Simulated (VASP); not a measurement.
# Fe (P6_3/mmc) in VASP: a series of runs

Fe is run at these levels: r2SCAN; tasks: single point, relaxation of cell and atoms.

Everything below comes from runs of VASP 6.6.1. Logs are shortened: lines on timing, memory, paths and dates and some standing lists are left out, and cuts for length are marked.

### Step 1. The cell of the first run

The structure is hexagonal, space group P6_3/mmc (No. 194). The conventional cell has a = 2.424 Å, b = 2.424 Å, c = 7.800 Å, α = 90.00°, β = 90.00°, γ = 120.00°. Within 3.2 Å of Fe (site symmetry -3m) lie 12 Fe at 2.40 to 2.42 Å. Within 3.2 Å of Fe (site symmetry -6m2) lie 12 Fe at 2.40 to 2.42 Å.

This isn't the form of Fe at room conditions, which is bcc.

### Step 2. Single point, r2SCAN

File POSCAR:

```
Fe
1.0
    2.4239379447      0.0000000000      0.0000000000
   -1.2119689724      2.0991918373      0.0000000000
    0.0000000000      0.0000000000      7.7996237898
Fe
4
Direct
    0.0000000000      0.0000000000      1.0000000000
    0.0000000000      0.0000000000      0.5000000000
    0.3333333333      0.6666666667      0.2500000000
    0.6666666667      0.3333333333      0.7500000000
```

File INCAR.step1:

```
PREC = Accurate ; ENCUT = 520
ISMEAR = -1 ; SIGMA = 0.1
LREAL = False ; LASPH = True
NELM = 60 ; NBANDS = 24
GGA = PE ; ALGO = Normal
EDIFF = 1E-4 ; LWAVE = True
LCHARG = False
```

File INCAR.step2:

```
PREC = Accurate ; ENCUT = 520
EDIFF = 1E-6 ; ISMEAR = -1
SIGMA = 0.1 ; LREAL = False
LASPH = True ; NELM = 60
ALGO = Normal ; ISIF = 2
LWAVE = False ; LCHARG = False
METAGGA = R2SCAN ; LMIXTAU = True
NBANDS = 24 ; ISTART = 1
```

File KPOINTS:

```
regular mesh
0
Gamma
  14 14 4
```

Potentials or basis: VASP PAW PBE potentials, release 64 (Fe).

On the command line:

```bash
$ cat potpaw_PBE.64/Fe/POTCAR > POTCAR
$ cp INCAR.step1 INCAR
$ mpirun -np 1 vasp_std > vasp.out
$ cp INCAR.step2 INCAR
$ mpirun -np 1 vasp_std > vasp.out
```

OUTCAR:

```text
PREC = Accurate
   ENCUT = 520
   EDIFF = 1E-6
   ISMEAR = -1
   LREAL = False
   LASPH = True
   NELM = 60
   ISIF = 2
   METAGGA = R2SCAN
   ISTART = 1

 ion  position               nearest neighbor table
   1  0.000  0.000  0.000-   3 2.40   4 2.40   4 2.40   3 2.40   4 2.40   3 2.40
   2  0.000  0.000  0.500-   3 2.40   4 2.40   4 2.40   3 2.40   4 2.40   3 2.40
   3  0.333  0.667  0.250-   1 2.40   2 2.40   1 2.40   2 2.40   1 2.40   2 2.40
   4  0.667  0.333  0.750-   1 2.40   2 2.40   1 2.40   2 2.40   1 2.40   2 2.40

  LATTYP: Found a hexagonal cell.
 ALAT       =     2.4239379447
 C/A-ratio  =     3.2177489555

  Lattice vectors:

 A1 = (   2.4239379447,   0.0000000000,   0.0000000000)
 A2 = (  -1.2119689724,   2.0991918373,   0.0000000000)
 A3 = (   0.0000000000,   0.0000000000,   7.7996237898)

Analysis of symmetry for initial positions (statically):
=====================================================================
 Subroutine PRICEL returns:
 Original cell was already a primitive cell.

 Routine SETGRP: Setting up the symmetry group for a
 hexagonal supercell.

 Subroutine GETGRP returns: Found 24 space group operations
 (whereof 12 operations were pure point group operations)
 out of a pool of 24 trial point group operations.

The static configuration has the point symmetry D_3d.
 The point group associated with its full space group is D_6h.

Analysis of symmetry for dynamics (positions and initial velocities):
=====================================================================
 Subroutine PRICEL returns:
 Original cell was already a primitive cell.

 Routine SETGRP: Setting up the symmetry group for a
 hexagonal supercell.

 Subroutine GETGRP returns: Found 24 space group operations
 (whereof 12 operations were pure point group operations)
 out of a pool of 24 trial point group operations.

The dynamic configuration has the point symmetry D_3d.
 The point group associated with its full space group is D_6h.

 Subroutine INISYM returns: Found 24 space group operations
 (whereof 12 operations are pure point group operations),
 and found     1 'primitive' translations

----------------------------------------------------------------------------------------

                                     Primitive cell

  volume of cell :      39.6869

  direct lattice vectors                    reciprocal lattice vectors
     2.423937945  0.000000000  0.000000000     0.412551816  0.238186902  0.000000000
    -1.211968972  2.099191837  0.000000000     0.000000000  0.476373804  0.000000000
     0.000000000  0.000000000  7.799623790     0.000000000  0.000000000  0.128211312

  length of vectors
     2.423937945  2.423937945  7.799623790     0.476373804  0.476373804  0.128211312

  position of ions in fractional coordinates (direct lattice)
     0.000000000  0.000000000  0.000000000
     0.000000000  0.000000000  0.500000000
     0.333333333  0.666666667  0.250000000
     0.666666667  0.333333333  0.750000000

  ion indices of the primitive-cell ions
   primitive index   ion index
                 1           1
                 2           2
                 3           3
                 4           4

----------------------------------------------------------------------------------------

 KPOINTS: regular mesh

Automatic generation of k-mesh.
 Grid dimensions read from file:
 generate k-points for:   14   14    4

 Generating k-lattice:

  Cartesian coordinates                     Fractional coordinates (reciprocal lattice)
     0.029467987  0.017013350  0.000000000     0.071428571 -0.000000000  0.000000000
     0.000000000  0.034026700  0.000000000     0.000000000  0.071428571  0.000000000
     0.000000000  0.000000000  0.032052828     0.000000000  0.000000000  0.250000000

  Length of vectors
     0.034026700  0.034026700  0.032052828

  Shift w.r.t. Gamma in fractional coordinates (k-lattice)
     0.000000000  0.000000000  0.000000000

 Subroutine IBZKPT returns following result:
 ===========================================

 Found     72 irreducible k-points:

 Following reciprocal coordinates:
            Coordinates               Weight
  0.000000  0.000000  0.000000      1.000000
  0.071429  0.000000  0.000000      6.000000
  0.142857  0.000000  0.000000      6.000000
  0.214286  0.000000  0.000000      6.000000
  0.285714  0.000000  0.000000      6.000000
  0.357143  0.000000  0.000000      6.000000
[... 16 lines left out ...]
  0.285714  0.285714  0.000000      6.000000
  0.357143  0.285714  0.000000      6.000000
 [... further k-points ...]
   k-points           NKPTS =     72   k-points in BZ     NKDIM =     72   number of bands    NBANDS=     24
   number of dos      NEDOS =    301   number of ions     NIONS =      4
   total plane-waves  NPLWV =  19440
   dimension x,y,z NGX =    18 NGY =   18 NGZ =   60
   dimension x,y,z NGXF=    36 NGYF=   36 NGZF=  120
   ions per type =               4
   NGX,Y,Z   is equivalent  to a cutoff of  12.35, 12.35, 12.79 a.u.
   NGXF,Y,Z  is equivalent  to a cutoff of  24.69, 24.69, 25.58 a.u.
 SYSTEM =  unknown system
   PREC   = accura    normal or accurate (medium, high low for compatibility)
   ISTART =      1    job   : 0-new  1-cont  2-samecut
   ICHARG =      0    charge: 1-file 2-atom 10-const
   ISPIN  =      1    spin polarized calculation?
   LNONCOLLINEAR =      F non collinear calculations
   LSORBIT =      F    spin-orbit coupling
   LASPH  =      T    aspherical Exc in radial PAW
   ENCUT  =  520.0 eV  38.22 Ry    6.18 a.u.   4.51  4.51 14.50*2*pi/ulx,y,z
   NELM   =     60;   NELMIN=  2; NELMDL=  0     # of ELM steps
   EDIFF  = 0.1E-05   stopping-criterion for ELM
   LREAL  =      F    real-space projection
   EDIFFG = 0.1E-04   stopping-criterion for IOM
   NSW    =      0    number of steps for IOM
   IBRION =     -1    ionic relax: 0-MD 1-quasi-New 2-CG
   NFREE  =      0    steps in history (QN), initial steepest desc. (CG)
   ISIF   =      2    stress and relaxation
   ISYM   =      2    0-nonsym 1-usesym 2-fastsym
   POTIM  = 0.5000    time-step for ionic-motion
   TEBEG  =    0.0;   TEEND  =   0.0 temperature during run
   PSTRESS=    0.0 pullay stress
   NELECT =      32.0000    total number of electrons
   NUPDOWN=      -1.0000    fix difference up-down
   EMIN   =  10.00;   EMAX   =-10.00  energy-range for DOS
   EFERMI =   0.00;   METHOD = LEGACY
   ISMEAR =    -1;   SIGMA  =   0.10  broadening in eV -4-tet -1-fermi 0-gaus
   EFERMI_NEDOS =   21; number of points for ismear=-14 and -15
   IALGO  =     38    algorithm
   IMIX   =      4    mixing-type and parameters
     AMIX     =   0.40;   BMIX     =  1.00
     AMIX_MAG =   1.60;   BMIX_MAG =  1.00
  volume/ion in A,a.u.               =       9.92        66.96
  Fermi-wavevector in a.u.,A,eV,Ry     =   1.523734  2.879439 31.589521  2.321764
  Thomas-Fermi vector in A             =   2.632137
   LORBIT       =      0    0 simple, 1 ext, 2 COOP (PROOUT), +10 PAW based schemes
   METAGGA = R2SCAN    functional components
   LHFCALC =     F    Hartree Fock is set to
   AEXX    =    0.0000 exact exchange contribution
   IVDW    =     0    specifies the selected vdW correction
   LEPSILON=     F    determine dielectric tensor
   LRPA    =     F    only Hartree local field effects (RPA)
 non-spin polarized calculation
  energy-cutoff  :      520.00
  volume of cell :       39.69
 maximum number of plane-waves:      1098
 NGX is ok and might be reduce to    18
   NGX =  9   NGY =  9   NGZ = 29

 number of electron      32.0000028 magnetization

 Free energy of the ion-electron system (eV)
  ---------------------------------------------------
  ext. energy  EPLUGINS =         0.00000000
  ---------------------------------------------------
  free energy    TOTEN  =       -54.62811676 eV

  energy without entropy =      -54.41665396  energy(sigma->0) =      -54.52238536

 E-fermi :   7.0451     XC(G=0): -15.2227

 val. band max:        7.0441688725   @ k =   0.5000   0.0000   0.2500
 cond. band min:       7.0457929902   @ k =   0.2857   0.0000   0.0000
 fundamental gap:      0.0016241177
 Fermi energy:         7.0450532818

 k-point     1 :       0.0000    0.0000    0.0000
  band No.  band energies     occupation
      1      -2.5034      2.00000
      2       0.0373      2.00000
      3       0.0411      2.00000
      4       1.7587      2.00000
      5       4.7323      2.00000
      6       4.7531      2.00000
[... 16 lines left out ...]
     23       8.0070      0.00013
     24       8.0070      0.00013

 k-point     2 :       0.0714    0.0000    0.0000
  band No.  band energies     occupation
      1      -2.2987      2.00000
      2       0.2106      2.00000
      3       0.2135      2.00000
      4       1.9003      2.00000
      5       4.5548      2.00000
      6       4.6634      2.00000
[... 16 lines left out ...]
     23       8.0219      0.00011
     24       9.0630      0.00000

 k-point     3 :       0.1429    0.0000    0.0000
  band No.  band energies     occupation
      1      -1.7035      2.00000
      2       0.6883      2.00000
      3       0.6885      2.00000
      4       2.2785      2.00000
      5       4.2159      2.00000
      6       4.4450      2.00000
[... 16 lines left out ...]
     23       8.0625      0.00008
     24      10.5832      0.00000
[... 514 lines left out ...]
 k-point    23 :       0.2857    0.2857    0.0000
  band No.  band energies     occupation
      1       2.8900      2.00000
      2       2.9204      2.00000
      3       2.9423      2.00000
      4       3.1517      2.00000
      5       3.3082      2.00000
      6       3.4206      2.00000
[... 16 lines left out ...]
     23      13.0105      0.00000
     24      15.6131      0.00000

 k-point    24 :       0.3571    0.2857    0.0000
  band No.  band energies     occupation
      1       2.8602      2.00000
      2       3.0755      2.00000
      3       3.2115      2.00000
      4       3.2634      2.00000
      5       3.4291      2.00000
      6       3.5212      2.00000
[... 16 lines left out ...]
     23      14.3050      0.00000
     24      14.3430      0.00000

 [... further k-points ...]

------------------------ aborting loop because EDIFF is reached ----------------------------------------

  FORCE on cell =-STRESS in cart. coord.  units (eV):
  Direction    XX          YY          ZZ          XY          YZ          ZX
  --------------------------------------------------------------------------------------
  -------------------------------------------------------------------------------------
  Total        0.1284194      0.1284194      0.1214412     -0.0000000      0.0000000      0.0000000
  in kB        5.1843456      5.1843456      4.9026343     -0.0000000      0.0000000      0.0000000
  external PRESSURE =       5.0904418 kB  Pullay stress =       0.0000000 kB

 VOLUME and BASIS-vectors are now :
 -----------------------------------------------------------------------------
  energy-cutoff  :      520.00
  volume of cell :       39.69
      direct lattice vectors                 reciprocal lattice vectors
     2.423937945  0.000000000  0.000000000     0.412551816  0.238186902  0.000000000
    -1.211968972  2.099191837  0.000000000     0.000000000  0.476373804  0.000000000
     0.000000000  0.000000000  7.799623790     0.000000000  0.000000000  0.128211312

 POSITION                                       TOTAL-FORCE (eV/Angst)
 -----------------------------------------------------------------------------------
      0.00000      0.00000      0.00000        -0.000000      0.000000      0.000000
      0.00000      0.00000      3.89981        -0.000000      0.000000      0.000000
     -0.00000      1.39946      1.94991        -0.000000      0.000000     -0.000000
      1.21197      0.69973      5.84972         0.000000     -0.000000      0.000000
 -----------------------------------------------------------------------------------
    total drift:                                0.000000     -0.000000      0.000000

  FREE ENERGIE OF THE ION-ELECTRON SYSTEM (eV)
  ---------------------------------------------------
  free  energy   TOTEN  =       -54.6281167565 eV

  energy  without entropy=      -54.4166539649  energy(sigma->0) =      -54.52238536
```

Wall time 2.1 min (1 thread of Intel Xeon 6975P-C (Granite Rapids), shared host); peak memory 0.19 GiB.

What came out:

- Free energy: -54.6281 eV
- Pressure: 0.5 GPa
- Band gap on the k mesh: zero (bands 16 and 17 overlap by 1.79 eV)

Caveat: the PAW data sets were made with another functional, which shifts forces and pressure a little; the run has no spin polarisation. Spin polarisation is off, so any magnetic state and its effect on volume and gap are missing.

### Step 3. Single point, r2SCAN (9.92 Å³/atom)

POSCAR is that of step 2.

File INCAR.step1:

```
SYSTEM = Fe
PREC = Accurate
ENCUT = 520
ISMEAR = -1
SIGMA = 0.1
LREAL = .FALSE.
LASPH = .TRUE.
NELM = 60
NBANDS = 24
GGA = PE
ALGO = Normal
EDIFF = 1E-4
LWAVE = .TRUE.
LCHARG = .FALSE.
```

File INCAR.step2:

```
SYSTEM = Fe
PREC = Accurate
ENCUT = 520
EDIFF = 1E-6
ISMEAR = -1
SIGMA = 0.1
LREAL = .FALSE.
LASPH = .TRUE.
NELM = 60
ALGO = Normal
ISIF = 2
LWAVE = .FALSE.
LCHARG = .FALSE.
METAGGA = R2SCAN
LMIXTAU = .TRUE.
NBANDS = 24
ISTART = 1
```

File KPOINTS:

```
regular mesh
0
G
  17 17 5
  0 0 0
```

Potentials or basis: VASP PAW PBE potentials, release 64 (Fe).

On the command line:

```bash
$ cat potpaw_PBE.64/Fe/POTCAR > POTCAR
$ cp INCAR.step1 INCAR
$ mpirun -np 1 vasp_std > vasp.out
$ cp INCAR.step2 INCAR
$ mpirun -np 1 vasp_std > vasp.out
```

It took 2.9 min on 1 thread of Intel Xeon 6975P-C (Granite Rapids), shared host; peak memory 0.2 GiB.

It converged, with:

| Item | Value |
| --- | --- |
| Free energy | -54.6291 eV |
| Pressure | 0.5 GPa |
| Band gap on the k mesh | zero (bands 16 and 17 overlap by 1.84 eV) |

Stress tensor (GPa, compression positive):
```
0.52 0.00 0.00
0.00 0.52 0.00
0.00 0.00 0.44
```

Levels at points of the mesh, in eV from the Fermi level:
| k point | band 14 | band 15 | band 16 | band 17 | band 18 | band 19 |
| --- | --- | --- | --- | --- | --- | --- |
| (0.00, 0.00, 0.00) | -1.41 | -1.41 | -0.50 | -0.50 | -0.01 | -0.01 |

Caveat: the PAW data sets were made with another functional, which shifts forces and pressure a little; the run has no spin polarisation. Spin polarisation is off, so any magnetic state and its effect on volume and gap are missing.

### Step 4. Relaxation of cell and atoms, r2SCAN

This run uses another cell than the first one, of 11.78 Å³/atom.

File POSCAR:

```
Fe
1.0
    2.5537576109      0.0000000000      0.0000000000
   -1.2768788055      2.2116189662      0.0000000000
    0.0000000000      0.0000000000      8.3405723573
Fe
4
Direct
    0.0000000000      0.0000000000      0.0000000000
    0.0000000000      0.0000000000      0.5000000000
    0.3333333333      0.6666666667      0.2500000000
    0.6666666667      0.3333333333      0.7500000000
```

File INCAR.step1:

```
SYSTEM = Fe
ALGO = Normal ; EDIFF = 1E-4
ENCUT = 600 ; GGA = PE
ISMEAR = -1 ; LASPH = .TRUE.
LCHARG = .FALSE. ; LREAL = .FALSE.
LWAVE = .TRUE. ; NELM = 100
PREC = Accurate ; SIGMA = 0.1
```

File INCAR.step2:

```
SYSTEM = Fe
ALGO = Normal ; EDIFF = 1E-6
EDIFFG = -0.01 ; ENCUT = 600
IBRION = 2 ; ISIF = 3
ISMEAR = -1 ; ISTART = 1
LASPH = .TRUE. ; LCHARG = .FALSE.
LMIXTAU = .TRUE. ; LREAL = .FALSE.
LWAVE = .FALSE. ; METAGGA = R2SCAN
NELM = 100 ; NSW = 80
PREC = Accurate ; SIGMA = 0.1
```

File KPOINTS:

```
k-points
0
G
  14 14 4
  0 0 0
```

On the command line:

```bash
$ cat potpaw_PBE.64/Fe/POTCAR > POTCAR
$ cp INCAR.step1 INCAR
$ mpirun -np 1 vasp_std > vasp.out
$ cp INCAR.step2 INCAR
$ mpirun -np 1 vasp_std > vasp.out
```

Wall time 15 min (1 thread of Intel Xeon 6975P-C (Granite Rapids), shared host); peak memory 0.23 GiB.

Results (log left out):

| Property | Result |
| --- | --- |
| Free energy | -54.6339 eV |
| Relaxed volume | 9.93 Å³/atom |
| Relaxed cell | a = 2.425 Å, b = 2.425 Å, c = 7.802 Å, α = 90.00°, β = 90.00°, γ = 120.00° |
| Space group after relaxing (to 0.1 Å) | P6_3/mmc (No. 194) |
| Energy gained by relaxing | 245.0 meV/atom |
| Ionic steps | 7 |
| Pressure after relaxing | 0.1 GPa |

Step by step:
| step | energy change (eV) | largest force (eV/Å) | pressure (GPa) | volume (Å³) |
| --- | --- | --- | --- | --- |
| 1 | 0.0000 | 0.0000 | -35.99 | 47.11 |
| 2 | 1.7900 | 0.0000 | 131.02 | 31.27 |
| 3 | -0.9734 | 0.0000 | -3.25 | 40.16 |
| 4 | -0.9776 | 0.0000 | -0.89 | 39.86 |
| 5 | -0.9781 | 0.0000 | 0.16 | 39.72 |
| 6 | -0.9800 | 0.0000 | 0.09 | 39.73 |
| 7 | -0.9801 | 0.0000 | 0.11 | 39.73 |

Final structure:
```xyz
4
Lattice="2.4248 0.0000 0.0000 -1.2124 2.1000 0.0000 0.0000 0.0000 7.8020" Properties=species:S:1:pos:R:3 pbc="T T T"
Fe    0.0000    0.0000    0.0000
Fe    0.0000    0.0000    3.9010
Fe    0.0000    1.4000    1.9505
Fe    1.2124    0.7000    5.8515
```

Levels at points of the mesh, in eV from the Fermi level:
```
           k point  band 13  band 14  band 15  band 16  band 17  band 18  band 19  band 20
(0.00, 0.00, 0.00)    -1.49    -1.40    -1.40    -0.50    -0.50    -0.01    -0.01     0.22
(0.50, 0.00, 0.00)    -0.58     0.81     0.98     0.98     1.07     1.08     1.19     1.24
(0.00, 0.00, 0.50)    -1.62    -1.62    -1.34    -1.34    -0.23    -0.23    -0.23    -0.23
(0.50, 0.00, 0.50)    -0.46    -0.46     0.55     0.55     1.01     1.01     1.18     1.18
```

Caveat: the volume moved by over 15 % at a fixed basis, so the end points are rough; the highest band isn't always empty, so the run may have too few bands; the PAW data sets were made with another functional, which shifts forces and pressure a little; the run has no spin polarisation.

### Step 5. The runs side by side

| task | cell | k mesh | cutoff (eV) | gap on the mesh (eV) | pressure (GPa) |
| --- | --- | --- | --- | --- | --- |
| single point | a = 2.424, b = 2.424, c = 7.800 Å, angles 90.0, 90.0, 120.0°, 4 atoms | 14 × 14 × 4 | 520 | none | 0.5 |
| single point | a = 2.424, b = 2.424, c = 7.800 Å, angles 90.0, 90.0, 120.0°, 4 atoms | 17 × 17 × 5 | 520 | none | 0.5 |
| relaxation of cell and atoms | relaxed from a = 2.554, b = 2.554, c = 8.341 Å, angles 90.0, 90.0, 120.0°, 4 atoms | 14 × 14 × 4 | 600 | - | 0.1 |

Alike in all rows: level r2SCAN; potentials or basis VASP PAW PBE potentials, release 64 (Fe); no spin polarisation; smearing fermi-dirac 0.1 eV.

Caveats: the PAW data sets were made with another functional, which shifts forces and pressure a little; the run has no spin polarisation; the volume moved by over 15 % at a fixed basis, so the end points are rough (at least some runs); the highest band isn't always empty, so the run may have too few bands (at least some runs).

Absolute energies hang on the potentials; compare differences alone.

A closer look at the VASP input:

The output of one of the VASP runs behind these results (Fe, r2SCAN, 14×14×4 mesh) holds a warning:

```
Your highest band is occupied at some k-points! Unless you are
performing a calculation for an insulator or semiconductor, without
unoccupied bands, you have included TOO FEW BANDS!! Please increase
the parameter NBANDS in file INCAR to ensure that the highest band
is unoccupied at all k-points. It is always recommended to include
a few unoccupied bands to accelerate the convergence of
molecular-dynamics runs (even for insulators or semiconductors),
since the presence of unoccupied bands improves wavefunction
prediction and helps to suppress 'band-crossings'.
```

With 20 bands the highest one wasn't always empty. A run without an empty band can't tell whether further states should be occupied, and if they should, its results are off.

So the calculation was run again with this line in the INCAR, and nothing else changed:

```
NBANDS = 28
```

The warning no longer appears.

|  | first run | second run |
| --- | --- | --- |
| energy per atom, σ → 0 (eV) | -13.6322 | -13.6321 |
| relaxed volume per atom (Å³) | 9.93 | 9.93 |
| relaxed length of the first cell vector (Å) | 2.425 | 2.425 |
| relaxed length of the third cell vector (Å) | 7.802 | 7.802 |

Here the values hardly move, which could only be known by checking.

Both runs used VASP 6.6.1, the later one in a build with local bug fixes. The second took 15 min on one core of an Intel Xeon 6975P-C, on a shared host.
